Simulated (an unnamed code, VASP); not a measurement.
**LiPS3: VASP beside the unnamed code**

Aim: how closely do two programs agree when they are given the same cell, functional and k mesh? The cell is taken from a series of runs on this material, whose earlier steps may have relaxed, scaled, displaced or heated it; both programs get it as it stands.

Calculated with the unnamed code; plane waves, with VASP 6.6.1 beside it; G0W0 gap at LDA.

**1. Starting point**

The structure is monoclinic, space group C2/m (No. 12). The conventional cell has a = 11.116 Å, b = 7.007 Å, c = 6.525 Å, α = 90.00°, β = 125.57°, γ = 90.00°. Nearest to Li lie 4 S at 2.54 to 2.58 Å. P has 4 S at 1.99 to 2.15 Å nearest. S has 2 P at 2.15 Å nearest. Nearest to S lie 1 P at 2.01 Å and 2 Li at 2.58 Å. S has 1 P at 1.99 Å and 2 Li at 2.54 Å nearest. Farther neighbours and most contacts between anions are not listed.

Coordinates:

```cif
data_structure
_symmetry_space_group_name_H-M 'P 1'
_symmetry_Int_Tables_number 1
_cell_length_a 6.5699
_cell_length_b 6.5699
_cell_length_c 6.5251
_cell_angle_alpha 119.479
_cell_angle_beta 119.479
_cell_angle_gamma 64.453
_cell_volume 206.69
loop_
_atom_site_label
_atom_site_type_symbol
_atom_site_fract_x
_atom_site_fract_y
_atom_site_fract_z
_atom_site_occupancy
Li1 Li 0.75912 0.24088 0.00000 1
Li2 Li 0.24088 0.75912 0.00000 1
P3 P 0.15352 0.15352 0.57801 1
P4 P 0.84648 0.84648 0.42199 1
S5 S 0.22403 0.77597 0.50000 1
S6 S 0.77597 0.22403 0.50000 1
S7 S 0.19711 0.19711 0.31871 1
S8 S 0.80289 0.80289 0.68129 1
S9 S 0.32277 0.32277 0.94081 1
S10 S 0.67723 0.67723 0.05919 1
```

**2. VASP: G0W0 gap, LDA**

Quasiparticle shifts depend on high empty states and on the cores, so they are the hardest test of two PAW sets.

Lines of VASP's logs that name or quote its potential files are left out.

The run reads the wave functions of an earlier VASP run, which isn't shown here.

INCAR

```
SYSTEM = LiPS3
PREC = Accurate
ENCUT = 460
ISMEAR = 0
SIGMA = 0.01
LREAL = .FALSE.
GGA = CA
NBANDS = 495
ALGO = EVGW0
NELMGW = 1
ENCUTGW = 100
NOMEGA = 64
PRECFOCK = Fast
NBANDSGW = 34
LWAVE = .FALSE.
LCHARG = .FALSE.
```

POSCAR

```
LiPS3
1.0
    5.5578000000     -3.5035000000      0.0000000000
    5.5578000000      3.5035000000      0.0000000000
   -3.7957895619      0.0000000000      5.3074392707
Li P S
2 2 6
Direct
    0.7591184309      0.2408815691      0.0000000000
    0.2408815691      0.7591184309      0.0000000000
    0.1535229576      0.1535229576      0.5780140654
    0.8464770424      0.8464770424      0.4219859346
    0.2240344925      0.7759655075      0.5000000000
    0.7759655075      0.2240344925      0.5000000000
    0.1971067740      0.1971067740      0.3187113102
    0.8028932260      0.8028932260      0.6812886898
    0.3227742362      0.3227742362      0.9408133490
    0.6772257638      0.6772257638      0.0591866510
```

KPOINTS

```
Automatic mesh
0
Gamma
2 2 2
0 0 0
```

PAW data sets: Li_sv_GW, P_GW and S_GW (LDA family, release 64).

Command:

```console
$ export OMP_NUM_THREADS=3
$ mpirun -np 1 vasp_std
```

Numbers of over 12 decimals in the logs are rounded to 6 here.

The program printed:

```text
[banner, memory and clock lines left out]
running    1 mpi-ranks, on    1 nodes
 distrk:  each k-point on    1 cores,    1 groups
 distr:  one band on    1 cores,    1 groups
 Offloading initialized ...    1 GPUs detected
 POSCAR found type information on POSCAR LiP S
 POSCAR found :  3 types and      10 ions
|                                                                             |
|           W    W    AA    RRRRR   N    N  II  N    N   GGGG   !!!           |
|           W    W   A  A   R    R  NN   N  II  NN   N  G    G  !!!           |
|           W    W  A    A  R    R  N N  N  II  N N  N  G       !!!           |
|           W WW W  AAAAAA  RRRRR   N  N N  II  N  N N  G  GGG   !            |
|           WW  WW  A    A  R   R   N   NN  II  N   NN  G    G                |
|           W    W  A    A  R    R  N    N  II  N    N   GGGG   !!!           |
|                                                                             |
|     The default for ENCUTGWSOFT is different in this version of VASP.       |
|     please manually set ENCUTGWSOFT =100 in the INCAR file.                 |
|                                                                             |

 LDA part: xc-table for (Slater(with rela. corr.)+CA(PZ))
 , standard interpolation
 found WAVECAR, reading the header
 POSCAR, INCAR and KPOINTS ok, starting setup
 FFT: planning ... GRIDC
 FFT: planning ... GRID_SOFT
 FFT: planning ... GRID
 reading WAVECAR
 the WAVECAR file was read successfully
 initial charge from wavefunction

 The Fermi energy was updated, please check that it is located mid-gap
 values below the HOMO (VB) or above the LUMO (CB) will cause erroneous energies
 E-fermi :   3.3550

 calculate exact exchange contribution
 the WAVEDER file was read successfully
energies w=
    0.000    0.000    0.705    0.000    1.408    0.000    2.109    0.000
    2.804    0.000    3.494    0.000    4.178    0.000    4.853    0.000
    5.520    0.000    6.179    0.000    6.828    0.000    7.469    0.000
    8.101    0.000    8.725    0.000    9.340    0.000    9.949    0.000
   10.551    0.000   11.148    0.000   11.739    0.000   12.328    0.000
   12.914    0.000   13.498    0.000   14.082    0.000   14.668    0.000
   15.256    0.000   15.848    0.000   16.446    0.000   17.051    0.000
   17.665    0.000   18.290    0.000   18.928    0.000   19.581    0.000
   20.251    0.000   20.942    0.000   21.656    0.000   22.396    0.000
   23.167    0.000   23.972    0.000   24.816    0.000   25.704    0.000
   26.644    0.000   27.641    0.000   28.704    0.000   29.844    0.000
   31.071    0.000   32.400    0.000   33.847    0.000   35.431    0.000
   37.178    0.000   39.118    0.000   41.288    0.000   43.736    0.000
   46.522    0.000   49.727    0.000   53.455    0.000   57.849    0.000
   63.109    0.000   69.517    0.000   77.495    0.000   87.694    0.000
  101.179    0.000  119.821    0.000  147.230    0.000  191.400    0.000
 responsefunction array rank=     479
 LDA part: xc-table for (Slater(with rela. corr.)+CA(PZ))
 , standard interpolation

 allocating  64 responsefunctions rank=   479
 shmem allocating  64 responsefunctions rank=   479
 response function shared by NCSHMEM nodes    1
 Doing            64  frequencies on each core in blocks of            64
NQ=   1    0.0000    0.0000    0.0000,
|.........|.........|.........|.........|.........|.........|.........|.........
 performed        397000 updates of chi_q(r,r)
 total number of BLAS operations        728.82 Gflops
NQ=   2    0.5000    0.0000    0.0000,
|.........|.........|.........|.........|.........|.........|.........|.........
 performed        861000 updates of chi_q(r,r)
 total number of BLAS operations       1570.57 Gflops
NQ=   3    0.5000    0.5000    0.0000,
|.........|.........|.........|.........|.........|.........|.........|.........
 performed       1258000 updates of chi_q(r,r)
 total number of BLAS operations       2266.30 Gflops
NQ=   4    0.0000    0.0000    0.5000,
|.........|.........|.........|.........|.........|.........|.........|.........
 performed       1655000 updates of chi_q(r,r)
 total number of BLAS operations       2979.99 Gflops
NQ=   5    0.5000    0.0000    0.5000,
|.........|.........|.........|.........|.........|.........|.........|.........
 performed       2119000 updates of chi_q(r,r)
 total number of BLAS operations       3800.65 Gflops
NQ=   6    0.5000    0.5000    0.5000,
|.........|.........|.........|.........|.........|.........|.........|.........
 performed       2516000 updates of chi_q(r,r)
 total number of BLAS operations       4496.38 Gflops
 resolving degeneracies of screened two electron integrals

 calculate QP shifts <psi_nk| G(iteration)W_0 |psi_nk>: iteration 1
 entering main loop
```

OUTCAR, selected parts (step 2):

```text
ion  position               nearest neighbor table
   1  0.759  0.241  0.000-
   2  0.241  0.759  0.000-
   3  0.154  0.154  0.578-   9 1.99   7 2.01   5 2.15   6 2.15
   4  0.846  0.846  0.422-  10 1.99   8 2.01   5 2.15   6 2.15
   5  0.224  0.776  0.500-   3 2.15   4 2.15
   6  0.776  0.224  0.500-   3 2.15   4 2.15
   7  0.197  0.197  0.319-   3 2.01
   8  0.803  0.803  0.681-   4 2.01
   9  0.323  0.323  0.941-   3 1.99
  10  0.677  0.677  0.059-   4 1.99

  LATTYP: Found a base centered monoclinic cell.
 ALAT       =    11.1156000000
 B/A-ratio  =     0.6303753284
 C/A-ratio  =     0.5870218432
 COS(beta)  =    -0.5817212858

 Subroutine GETGRP returns: Found  4 space group operations
 (whereof  4 operations were pure point group operations)

The static configuration has the point symmetry C_2h.

 Found      6 irreducible k-points:

   k-points           NKPTS =      6   k-points in BZ     NKDIM =      8   number of bands    NBANDS=    495

   dimension x,y,z NGX =    48 NGY =   48 NGZ =   48
   dimension x,y,z NGXF=    96 NGYF=   96 NGZF=   96

   ENCUT  =  460.0 eV  33.81 Ry    5.81 a.u.  11.49 11.49 11.41*2*pi/ulx,y,z

   NELECT =      52.0000    total number of electrons

  energy-cutoff  :      460.00
  volume of cell :      206.69
      direct lattice vectors                 reciprocal lattice vectors
     5.557800000 -3.503500000  0.000000000     0.089963655 -0.142714428  0.064340463
     5.557800000  3.503500000  0.000000000     0.089963655  0.142714428  0.064340463
    -3.795789562  0.000000000  5.307439271    -0.000000000  0.000000000  0.188414780

 k-points in reciprocal lattice and weights: Automatic mesh
   0.00000000  0.00000000  0.00000000       0.125
   0.50000000  0.00000000  0.00000000       0.250
   0.50000000  0.50000000  0.00000000       0.125
   0.00000000  0.00000000  0.50000000       0.125
   0.50000000  0.00000000  0.50000000       0.250
   0.50000000  0.50000000  0.50000000       0.125

 E-fermi :   3.3550

 QP shifts <psi_nk| G(iteration)W_0 |psi_nk>: iteration 1
 for sc-GW calculations column KS-energies equals QP-energies in previous step
 and V_xc(KS)=  KS-energies - (<T + V_ion + V_H > + <T+V_H+V_ion>^1  + <V_x>^1)
 k-point   1 :       0.0000    0.0000    0.0000
  band No.  KS-energies  QP-energies   sigma(KS)   V_xc(KS)     V^pw_x(r,r')   Z            occupation Imag(sigma)
    ...
     23       1.7183       1.1344     -13.6401     -12.8503     -15.6796       0.7393       2.0000       0.1724
     24       2.0128       1.4544     -14.0890     -13.3375     -15.9709       0.7431       2.0000       0.1558
     25       2.0887       1.5332     -13.7756     -13.0269     -15.6309       0.7420       2.0000       0.1556
     26       2.5576       1.9428     -14.1698     -13.3429     -16.2114       0.7436       2.0000       0.1553
     27       4.5612       5.3797     -11.5109     -12.6070      -7.8663       0.7467       0.0000      -0.1709
     28       5.0958       5.8877     -10.8911     -11.9368      -7.2330       0.7574       0.0000      -0.1619
     29       5.3546       6.3269     -11.3379     -12.6252      -7.3446       0.7553       0.0000      -0.1786
     30       6.1978       7.0388      -9.9364     -11.0383      -5.9399       0.7632       0.0000      -0.1824
    ...

 k-point   2 :       0.5000    0.0000    0.0000
  band No.  KS-energies  QP-energies   sigma(KS)   V_xc(KS)     V^pw_x(r,r')   Z            occupation Imag(sigma)
    ...
     23       1.4869       0.8294     -13.6502     -12.7547     -15.8827       0.7342       2.0000       0.1901
     24       1.7992       1.1436     -13.5927     -12.7031     -15.7797       0.7370       2.0000       0.1787
     25       1.9141       1.2691     -13.7517     -12.8795     -15.8435       0.7395       2.0000       0.1735
     26       2.0367       1.4244     -13.8458     -13.0182     -15.9064       0.7398       2.0000       0.1665
     27       4.3662       5.2257     -10.9277     -12.0693      -7.1404       0.7528       0.0000      -0.1695
     28       5.3081       6.1004     -10.6211     -11.6676      -6.8916       0.7570       0.0000      -0.1724
     29       5.5433       6.4847     -11.2081     -12.4599      -7.2331       0.7520       0.0000      -0.1828
     30       6.1623       6.9714      -9.8722     -10.9398      -5.7665       0.7579       0.0000      -0.1997
    ...

 k-point   3 :       0.5000    0.5000    0.0000
  band No.  KS-energies  QP-energies   sigma(KS)   V_xc(KS)     V^pw_x(r,r')   Z            occupation Imag(sigma)
    ...
     23       1.3167       0.6412     -13.2744     -12.3529     -15.5271       0.7331       2.0000       0.1992
     24       1.4035       0.7276     -13.4546     -12.5346     -15.7142       0.7347       2.0000       0.1956
     25       2.0089       1.4123     -13.9078     -13.1005     -15.9252       0.7389       2.0000       0.1644
     26       2.3068       1.6678     -13.9127     -13.0497     -16.0131       0.7404       2.0000       0.1649
     27       4.9094       5.7256     -11.2669     -12.3566      -7.6355       0.7490       0.0000      -0.1748
     28       5.5755       6.3591     -10.7902     -11.8285      -6.9612       0.7547       0.0000      -0.1781
     29       5.6450       6.6060     -11.0207     -12.2981      -6.9372       0.7523       0.0000      -0.1879
     30       6.4677       7.3533     -10.3433     -11.5101      -6.1845       0.7590       0.0000      -0.1945
    ...

 k-point   4 :       0.0000    0.0000    0.5000
  band No.  KS-energies  QP-energies   sigma(KS)   V_xc(KS)     V^pw_x(r,r')   Z            occupation Imag(sigma)
    ...
     23       1.7897       1.1313     -13.6174     -12.7216     -15.7866       0.7350       2.0000       0.1821
     24       1.8010       1.1393     -13.6690     -12.7688     -15.8710       0.7352       2.0000       0.1811
     25       1.8291       1.2349     -13.8341     -13.0308     -15.8385       0.7397       2.0000       0.1668
     26       1.8383       1.2085     -13.6424     -12.7890     -15.8015       0.7380       2.0000       0.1765
     27       4.1524       5.0065     -11.0768     -12.2142      -7.3445       0.7509       0.0000      -0.1664
     28       4.9804       5.7811      -9.8465     -10.8903      -6.0926       0.7670       0.0000      -0.1628
     29       5.2005       6.0022     -10.7722     -11.8324      -7.0235       0.7562       0.0000      -0.1682
     30       6.3093       7.1640     -10.1801     -11.2993      -6.1124       0.7637       0.0000      -0.1841
    ...

[... 2 further parts left out ...]
```

**Going back to the frequency grid**

The frequency grid of VASP's run of step 2 drew no warning, which doesn't mean that it is fine enough. NOMEGA = 64 has to cover frequencies up to 191 eV, and near 10 eV its points are 0.60 eV apart. A coarse grid also brings a wide broadening, because the default CSHIFT goes as OMEGAMAX/NOMEGA, and that shifts the quasiparticle levels.

The rerun takes more frequencies, sets the end of the grid's dense part (OMEGAMAX), and fixes CSHIFT so that grid and broadening can be tested one at a time. After a fresh ground state and empty bands, the GW step runs with these changes:

```diff
-NOMEGA = 64
+NOMEGA = 384
+MAXMEM = 1400
+OMEGAMAX = 30
+CSHIFT = 0.2
```

MAXMEM only caps each rank's memory. Started by `mpirun -np 15 vasp_std`, it gives these band edges in OUTCAR:

```text
 k-point   1 :       0.0000    0.0000    0.0000
  band No.  KS-energies  QP-energies   sigma(KS)   V_xc(KS)     V^pw_x(r,r')   Z            occupation Imag(sigma)
    ...
     26       2.5576       1.9688     -14.1402     -13.3429     -16.2114       0.7386       2.0000       0.0369
    ...
 k-point   4 :       0.0000    0.0000    0.5000
  band No.  KS-energies  QP-energies   sigma(KS)   V_xc(KS)     V^pw_x(r,r')   Z            occupation Imag(sigma)
    ...
     27       4.1524       4.9681     -11.1241     -12.2142      -7.3445       0.7483       0.0000      -0.0492
```

One finer run alone wouldn't show convergence, so it is part of a series:

| run | NOMEGA | OMEGAMAX (eV) | CSHIFT (eV) | spacing near 10 eV (eV) | gap (eV) |
| --- | --- | --- | --- | --- | --- |
| first run | 64 | default | default | 0.60 | 3.064 |
| the same again | 64 | default | default | 0.60 | 3.064 |
| test | 192 | 30 | 0.4 | 0.30 | 3.016 |
| test | 192 | 30 | 0.2 | 0.30 | 3.000 |
| rerun | 384 | 30 | 0.2 | 0.15 | 2.999 |

Doubling the grid from 192 to 384 points moves the gap by 1 meV. Halving the broadening from 0.4 to 0.2 eV moves it by 16 meV. That leaves about 0.02 eV of doubt from the frequency integration. The first run was on 1 × NVIDIA H100 80GB HBM3 (shared with other runs) with 1 MPI rank × 3 threads of AMD EPYC 7R13 (Zen 3), shared host. The new runs used another build of VASP 6.6.1, on 15 MPI ranks of AMD EPYC (Zen 3) in a virtual machine, shared host.

The quasiparticle gap on this mesh is 3.00 eV, not 3.06 eV: the first grid put it 0.06 eV (2 %) too high. The smallest direct gap goes from 3.44 to 3.37 eV. Any other number that rests on VASP's first quasiparticle levels is still that of the coarse grid. Convergence in the bands, the response cutoff and the k mesh is a separate matter, which this test doesn't settle.

(Continued in part 2 of 2.)

[Lines on the potential files, build, host, timing and source positions are cut from VASP's logs without a mark.]

[Logs are printed without paths, hosts, clocks, repeated set-up lines and the standing remarks that a program may print on its own settings, such as how far it seeks lower states.]

[Hosts, paths, dates, database ids (printed as entryN), source tags and the programs' standing remarks are cut or masked in the printed files.]
